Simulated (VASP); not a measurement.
# A VASP study of YTiO3 (r2SCAN): structure first, properties next, part 3 of 6

What structure and properties does r2SCAN give YTiO3, and how near are they to the measured ones? The start is a cell from a database of measured crystal structures.

VASP 6.6.1, plane waves and PAW; the level of theory is named at each step.

Still holding for the runs below: This run has no spin polarisation, although Ti can carry a moment. The k-mesh is coarse for a metal.

So far. Step 2 (Full relaxation (r2SCAN)): It ends with a largest force of 0.009 eV/Å and a pressure of 0.02 GPa. The volume lies -1.0 % from that of the database's start, which holds the thermal and zero-point expansion of its experiment. Step 3 (Second relaxation): It ends with a largest force of 0.009 eV/Å and a pressure of 0.02 GPa. The volume moved by under 0.01 %: the run met its threshold at the first step. The relaxed cell has a, b, c = 5.634, 7.643, 5.316 Å (conventional setting).

## Step 4: Single point with fields (r2SCAN)

Level of this step: r2SCAN, no spin polarisation; plane waves and PAW (Y_sv, Ti_sv, O) (VASP).

The relaxed cell gets a fresh self-consistent run, on a basis set for its own volume, to fix the density and to check the remaining stress.

Contents of INCAR:

```
SYSTEM = YTiO3
PREC = Accurate
ENCUT = 520
EDIFF = 1E-06
NELM = 100
ISMEAR = 0
SIGMA = 0.05
LREAL = .FALSE.
ALGO = Normal
METAGGA = R2SCAN
LASPH = .TRUE.
NBANDS = 102
LORBIT = 11
LWAVE = .FALSE.
LCHARG = .TRUE.
NCORE = 2
ISIF = 2
LELF = .TRUE.
LVHAR = .TRUE.
```

Contents of POSCAR:

```
YTiO3
1.0
    5.6337214757      0.0000000000      0.0000000000
    0.0000000000      7.6434517060      0.0000000000
    0.0000000000      0.0000000000      5.3159204642
Y Ti O
4 4 12
Direct
    0.0730113874      0.2500000000      0.9815133685
    0.4269886126      0.7500000000      0.4815133685
    0.5730113874      0.2500000000      0.5184866315
    0.9269886126      0.7500000000      0.0184866315
    0.5000000000      0.0000000000      0.0000000000
    0.0000000000      0.0000000000      0.5000000000
    0.0000000000      0.5000000000      0.5000000000
    0.5000000000      0.5000000000      0.0000000000
    0.4627034901      0.2500000000      0.1110101129
    0.0372965099      0.7500000000      0.6110101129
    0.9627034901      0.2500000000      0.3889898871
    0.5372965099      0.7500000000      0.8889898871
    0.3023760713      0.0567837954      0.6897935738
    0.1976239287      0.9432162046      0.1897935738
    0.8023760713      0.4432162046      0.8102064262
    0.6976239287      0.5567837954      0.3102064262
    0.6976239287      0.9432162046      0.3102064262
    0.8023760713      0.0567837954      0.8102064262
    0.1976239287      0.5567837954      0.1897935738
    0.3023760713      0.4432162046      0.6897935738
```

Contents of KPOINTS:

```
Automatic mesh
0
Gamma
4 3 4
0 0 0
```

Potentials, in the order of the species: Y_sv, Ti_sv and O (PBE family, release 64).

Launch:

```bash
$ mpirun -np 8 vasp_std
```

What it wrote:

```text
[banner, memory and clock lines left out]
running    8 mpi-ranks, on    1 nodes
 distrk:  each k-point on    8 cores,    1 groups
 distr:  one band on    2 cores,    4 groups

 POSCAR found type information on POSCAR Y TiO
 POSCAR found :  3 types and      20 ions
 [... a notice as in an earlier step ...]

 [... a notice as in an earlier step ...]

 LDA part: xc-table for (None), standard interpolation
|                                                                             |
|           W    W    AA    RRRRR   N    N  II  N    N   GGGG   !!!           |
|           W    W   A  A   R    R  NN   N  II  NN   N  G    G  !!!           |
|           W    W  A    A  R    R  N N  N  II  N N  N  G       !!!           |
|           W WW W  AAAAAA  RRRRR   N  N N  II  N  N N  G  GGG   !            |
|           WW  WW  A    A  R   R   N   NN  II  N   NN  G    G                |
|           W    W  A    A  R    R  N    N  II  N    N   GGGG   !!!           |
|                                                                             |
|     The number of bands has been changed from the values supplied in [...]  |
|     The orbitals not found in the WAVECAR file will be initialized with     |
|     random numbers, which is usually adequate. For correlated               |
|     calculations, however, you should redo the groundstate calculation.     |
|     I found NBANDS = 102. Now, NBANDS = 104.                                |
|                                                                             |

 POSCAR, INCAR and KPOINTS ok, starting setup
 FFT: planning ... GRIDC
 FFT: planning ... GRID_SOFT
 FFT: planning ... GRID
 WAVECAR not read
 entering main loop
       N       E                     dE             d eps       ncg     rms          rms(c)
DAV:   1     0.207411658567E+04    0.20741E+04   -0.82376E+04  3792   0.181E+03
DAV:   2     0.483407443754E+02   -0.20258E+04   -0.19068E+04  3792   0.551E+02
DAV:   3    -0.326248276939E+03   -0.37459E+03   -0.36551E+03  4440   0.216E+02
DAV:   4    -0.359385310174E+03   -0.33137E+02   -0.32806E+02  5880   0.628E+01
DAV:   5    -0.361521996839E+03   -0.21367E+01   -0.21087E+01  6080   0.127E+01    0.710E+01
DAV:   6    -0.272647450396E+03    0.88875E+02   -0.17030E+02  5336   0.686E+01    0.475E+01
DAV:   7    -0.274517977918E+03   -0.18705E+01   -0.34383E+01  4936   0.217E+01    0.374E+01
DAV:   8    -0.274836436772E+03   -0.31846E+00   -0.37769E+00  5216   0.759E+00    0.347E+00
DAV:   9    -0.274857575351E+03   -0.21139E-01   -0.36255E-01  5544   0.186E+00    0.172E+00
DAV:  10    -0.274857876986E+03   -0.30164E-03   -0.56611E-02  5312   0.110E+00    0.598E-01
DAV:  11    -0.274858139203E+03   -0.26222E-03   -0.21245E-02  4856   0.504E-01    0.240E-01
DAV:  12    -0.274858036716E+03    0.10249E-03   -0.26378E-03  5336   0.229E-01    0.108E-01
DAV:  13    -0.274858071420E+03   -0.34704E-04   -0.31946E-04  5384   0.725E-02    0.376E-02
DAV:  14    -0.274858090488E+03   -0.19068E-04   -0.74489E-05  5160   0.333E-02    0.148E-02
DAV:  15    -0.274858096038E+03   -0.55497E-05   -0.16305E-05  4864   0.167E-02    0.155E-02
DAV:  16    -0.274858094868E+03    0.11693E-05   -0.49301E-06  3816   0.837E-03    0.438E-03
DAV:  17    -0.274858095160E+03   -0.29200E-06   -0.16830E-06  2864   0.533E-03
   1 F= -.27485810E+03 E0= -.27484838E+03  d E =-.194222E-01
```

It took 4.2 min on 8 MPI ranks of AMD EPYC 7R43, shared host; peak memory 1.5 GiB; 32 min of CPU time.

Parts of OUTCAR (step 4):

```text
 Found     18 irreducible k-points:

   k-points           NKPTS =     18   k-points in BZ     NKDIM =     18   number of bands    NBANDS=    104

   NELECT =     164.0000    total number of electrons

 E-fermi :   8.1806

 k-point     1 :       0.0000    0.0000    0.0000
  band No.  band energies     occupation
    ...
     80       3.6395      2.00000
     81       7.5633      2.00000
     82       7.7418      2.00000
     83       7.7679      2.00000
     84       8.1388      1.76222
     85       8.3519      0.00000
     86       8.7351      0.00000
     87       8.8875      0.00000
     88       9.0566      0.00000
     89       9.0777      0.00000
    ...

 k-point     3 :       0.5000    0.0000    0.0000
  band No.  band energies     occupation
    ...
     78       3.1780      2.00000
     79       3.3198      2.00000
     80       3.3198      2.00000
     81       8.1681      1.27642
     82       8.1681      1.27642
     83       8.4628      0.00000
     84       8.4628      0.00000
     85       8.5118      0.00000
     86       8.5118      0.00000
     87       8.9313      0.00000
    ...

  Total        0.1298159     -0.1166973      0.0733421      0.0000000      0.0000000      0.0000000
  in kB        0.9086049     -0.8167858      0.5133347      0.0000000      0.0000000      0.0000000
  external PRESSURE =       0.2017179 kB  Pullay stress =       0.0000000 kB

 POSITION                                       TOTAL-FORCE (eV/Angst)
 -----------------------------------------------------------------------------------
      0.41133      1.91086      5.21765        -0.006358      0.000000      0.006597
      2.40553      5.73259      2.55969         0.006358      0.000000      0.006597
      3.22819      1.91086      2.75623        -0.006358      0.000000     -0.006597
      5.22240      5.73259      0.09827         0.006358      0.000000     -0.006597
      2.81686      0.00000      0.00000        -0.000000      0.000000     -0.000000
      0.00000      0.00000      2.65796        -0.000000      0.000000     -0.000000
      0.00000      3.82173      2.65796        -0.000000      0.000000     -0.000000
      2.81686      3.82173      0.00000        -0.000000      0.000000     -0.000000
      2.60674      1.91086      0.59012        -0.001912      0.000000     -0.006711
      0.21012      5.73259      3.24808         0.001912      0.000000     -0.006711
      5.42360      1.91086      2.06784        -0.001912      0.000000      0.006711
      3.02698      5.73259      4.72580         0.001912      0.000000      0.006711
      1.70350      0.43402      3.66689         0.003419      0.001697     -0.003079
      1.11336      7.20943      1.00893        -0.003419     -0.001697     -0.003079
      4.52036      3.38770      4.30699         0.003419     -0.001697      0.003079
      3.93022      4.25575      1.64903        -0.003419      0.001697      0.003079
      3.93022      7.20943      1.64903        -0.003419     -0.001697      0.003079
      4.52036      0.43402      4.30699         0.003419      0.001697      0.003079
      1.11336      4.25575      1.00893        -0.003419      0.001697     -0.003079
      1.70350      3.38770      3.66689         0.003419     -0.001697     -0.003079
 -----------------------------------------------------------------------------------
    total drift:                                0.000000      0.000000     -0.000000

  FREE ENERGIE OF THE ION-ELECTRON SYSTEM (eV)
  ---------------------------------------------------
  free  energy   TOTEN  =      -274.8580951604 eV

  energy  without entropy=     -274.8386730040  energy(sigma->0) =     -274.84838408

[... 12 parts as in an earlier step ...]

[... 2 further parts left out ...]
```

This step gave:

| Property | Result |
| --- | --- |
| SCF cycles | 17 |
| bands | 104 |
| pressure | 0.02017 GPa |

Valence electrons inside each PAW sphere by angular momentum. Sphere charges, by row:

```csv
atom,s (e),p (e),d (e),f (e),tot (e)
Y1,2.153,6.418,0.926,0.132,9.629
Y2,2.153,6.418,0.926,0.132,9.629
Y3,2.153,6.418,0.926,0.132,9.629
Y4,2.153,6.418,0.926,0.132,9.629
Ti5,2.183,6.229,1.858,0,10.27
Ti6,2.183,6.229,1.858,0,10.27
Ti7,2.183,6.229,1.858,0,10.27
Ti8,2.183,6.229,1.858,0,10.27
O9,1.566,3.551,0,0,5.117
O10,1.566,3.551,0,0,5.117
O11,1.566,3.551,0,0,5.117
O12,1.566,3.551,0,0,5.117
O13,1.562,3.525,0,0,5.087
O14,1.562,3.525,0,0,5.087
O15,1.562,3.525,0,0,5.087
O16,1.562,3.525,0,0,5.087
O17,1.562,3.525,0,0,5.087
O18,1.562,3.525,0,0,5.087
O19,1.562,3.525,0,0,5.087
O20,1.562,3.525,0,0,5.087
```

Electrostatic potential energy in the ac plane at fractional y = 0.250, with atoms of Y and O within 0.2 Å of it. With pseudopotentials it is smooth inside the atoms' cores, unlike the true potential.

Ten even steps from '_' (-50 eV) to '@' (1 eV), each cell a mean:
```
======**##@@@@@@@@@@@@@@@@%%##**
++++++**%%@@@@@@@@@@@@@@@@@@%%**
****####%%@@@@@@@@@@@@@@@@@@%%##
%%%%%%@@@@@@@@%%%%%%%%@@@@@@@@%%
@@@@@@@@@@@@%%##******##%%@@@@@@
@@@@@@@@@@@@##**++++++**%%@@@@@@
@@@@@@@@@@%%##**======**##@@@@@@
++@@@@@@@@%%##**====++**##%%**--
__##@@@@@@@@##**++++++**%%%%::__
__##@@@@@@@@%%####**####@@%%::__
**@@@@@@@@@@@@%%%%%%%%@@@@@@%%++
%%%%%%@@@@@@##==**%%@@@@@@@@@@%%
##**####%%%%::__..##@@@@@@@@%%##
++++++**%%%%::____##@@@@@@@@##**
====++**##%%**--++@@@@@@@@%%##**
```
Columns run along a (5.6 Å; values clipped at the 3rd and 97th percentile), rows up along c (5.3 Å). Atoms in or near the plane, at fractional coordinates: Y at (0.07, 0.98), Y at (0.57, 0.52), O at (0.46, 0.11), O at (0.96, 0.39).

ELF in the ac plane at fractional y = 0.250, with atoms of Y and O within 0.2 Å of it. It is the smooth field of the valence electrons, not physical close to the nuclei.

Ten even steps from '_' (0.02) to '@' (0.82), each cell a mean:
```
%%##%%##::::**%%##++..______--%%
%%%%%%**..__..::::..________..**
**##**::______________________::
......__________......__________
______________::**##**::________
--..________..**%%%%%%**..__..--
%%++..______==%%%%##%%##::::**%%
@@%%==______==%%%%##%%##::++@@@@
%%@@**..____::**%%%%%%++::%%@@**
%%@@**..______::--++==..::%%@@**
@@##--____==****==::____::##@@@@
==::____::%%@@@@@@%%==____==**++
==++==::::@@@@##%%@@**..____..::
%%%%%%++::%%@@**%%@@##..____::**
%%##%%##::++@@@@@@@@==______==%%
```
Columns run along a (5.6 Å), rows up along c (5.3 Å). Atoms in or near the plane, at fractional coordinates: Y at (0.07, 0.98), Y at (0.57, 0.52), O at (0.46, 0.11), O at (0.96, 0.39).

Valence density in the ac plane at fractional y = 0.250, with atoms of Y and O within 0.2 Å of it. It is the smooth field of the valence electrons, not physical close to the nuclei.

Ten even steps from '_' (0.0 e/Å³) to '@' (6.7 e/Å³), each cell a mean:
```
++**++::______________________::
--==--..______________________..
......__________________________
________________________________
________________......__________
______________..--==--..________
______________::++**++::________
--..__________::++**++::____::==
##::__________..------..__..++@@
**::____________....______..==@@
::__________________________..--
____________::--::..____________
....______..++@@**::____________
--==--..__..++@@##::__________..
++**++::____::==--..__________::
```
Columns run along a (5.6 Å), rows up along c (5.3 Å). Atoms in or near the plane, at fractional coordinates: Y at (0.07, 0.98), Y at (0.57, 0.52), O at (0.46, 0.11), O at (0.96, 0.39).

In this run the pressure is 0.02 GPa, small enough to go on.

## Correction: an open shell run without spin

The ground-state single point in step 4, like the other runs here, doesn't set ISPIN = 2, so both spins are forced to be alike. But each Ti is trivalent here and keeps one d electron. Without moments those electrons fill bands in part here, and the cell comes out metallic. VASP doesn't warn of that.

Below, "first run" is the ground-state single point in step 4. The reruns are single points on the same cell, with spin, from two arrangements of starting moments. Changes from the first run's INCAR to the last run's:

```diff
-NELM = 100
+NELM = 400
-NBANDS = 102
+NBANDS = 112
-LELF = .TRUE.
+ISPIN = 2
+LMAXMIX = 4
+MAGMOM = 0 0 0 0 1 1 1 1 0 0 0 0 0 0 0 0 0 0 0 0
```

Started by `mpirun -np 8 vasp_std`, the last run ends with:

```text
DAV:  17    -0.275585469433E+03   -0.45737E-05   -0.77917E-06  7880   0.869E-03    0.116E-02
DAV:  18    -0.275585471104E+03   -0.16709E-05   -0.56375E-06  8208   0.896E-03    0.622E-03
DAV:  19    -0.275585471175E+03   -0.71763E-07   -0.16429E-06  6600   0.494E-03
   1 F= -.27558547E+03 E0= -.27558395E+03  d E =-.304936E-02  mag=     4.0000
```

The runs side by side:

| run | ISPIN | energy less the first run's (meV/Ti) | largest moment on Ti (μB) | gap (eV) | wall time |
| --- | --- | --- | --- | --- | --- |
| first run | 1 | 0 | 0.00 | none | 4.2 min on 8 ranks |
| the same again | 1 | 0 | 0.00 | none | 3.4 min on 8 ranks |
| antiparallel start | 2 | -135 | 0.64 | 0.26 | 7.7 min on 8 ranks |
| parallel start | 2 | -184 | 0.82 | none | 12 min on 8 ranks |

The first run was on 8 MPI ranks of AMD EPYC 7R43 (Zen 3), shared host. The later ones used another build of VASP 6.6.1, on AMD EPYC (Zen 3 and Zen 4) in virtual machines on shared hosts, so their times compare only roughly.

With moments the cell lies 184 meV lower for each Ti, so the first run's state isn't the ground state at this level. The lowest state still has no gap, as is common for a semilocal functional, which spreads d electrons too much. So both starts were also run with a picked Hubbard U of 3 eV on Ti 3d (29 min on 8 ranks, 2 runs). The parallel start then ends lowest, with 0.87 μB on Ti and a gap of 1.76 eV. So the metal above is a result of this level without spin or U, and no sure property of the material. Only these two arrangements were tried, and the structure wasn't relaxed with spin. All other results above describe the state without moments.

[end of part 3 of 6]

[Lines on the potential files, build, host, timing and source positions are cut from VASP's logs without a mark.]

[Logs are printed without paths, hosts, clocks, repeated set-up lines and the standing remarks that a program may print on its own settings, such as how far it seeks lower states.]

[Hosts, paths, dates, database ids (printed as entryN), source tags and the programs' standing remarks are cut or masked in the printed files.]

[In band tables of VASP the shares of atoms and orbitals are scaled to a sum of 1 inside the atoms' spheres.]
